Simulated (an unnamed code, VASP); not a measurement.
# Two plane-wave programs on MgO

```
CELL_PARAMETERS angstrom
2.07959 2.07959 0.00000
-2.07959 2.07959 0.00000
0.00000 2.07959 2.07959
ATOMIC_POSITIONS crystal
Mg 0.00000 0.00000 0.00000
O 0.50000 0.50000 0.00000
```

Alike in both runs: functional LDA; k mesh 14 × 14 × 14; occupations fermi-dirac, width 0.05 eV; no spin polarisation.

The unnamed code relaxed the structure, and its values are those at the end. VASP's run is a single point on that final structure, the one shown.

|  | VASP | unnamed code |
| --- | --- | --- |
| version | VASP 6.6.1 | unnamed code |
| potentials or method | VASP PAW LDA potentials, release 64 (Mg_sv, O) | PAW with the unnamed code's default frozen-core files, scalar-relativistic |
| plane-wave cutoff (eV) | 600 | 420 |
| valence electrons in the cell | 16 | 16 |

VASP gave:

```
gap on the k mesh at the Fermi level (eV) : 5.06
```

Q: Estimate the unnamed code's values.

A: gap on the k mesh at the Fermi level (eV): 5.03.

LDA's correlation is that of Perdew and Zunger in VASP and of Perdew and Wang (1992) in the unnamed code.

Noted on VASP's run: the cutoff is short for stress, so the pressure is rough.

Checking the settings:

A setting needs another look in the VASP run above. ENCUT = 600 eV leaves little margin over the default cutoff (ENMAX) of the Mg_sv potential. An incomplete basis shows most in the stress, where it acts as a false pressure (Pulay stress), and so also in a relaxed cell. The usual choice for stresses is about 1.3 times the largest ENMAX.

So the calculation was run again with this line in the INCAR, and nothing else changed:

```
ENCUT = 650
```

|  | first run | second run |
| --- | --- | --- |
| pressure (GPa) | 0.39 | 0.00 |
| gap on the k mesh (eV) | 5.06 | 5.06 |

With the change the pressure falls by 0.39 GPa. As far as this setting goes, the second run's values are the better ones. The other settings and the input cell are as before, and weren't tested.

Both runs used VASP 6.6.1, the later one in a build with local bug fixes that don't change this comparison.

The programs were launched with these commands:

- VASP: `mpirun -np 1 vasp_std > vasp.out`
- unnamed code: `dft run input.yaml --threads 1 --pin off --max-ram 3072MiB --backend cpu --events-out ev --progress --plain --runs-dir out`
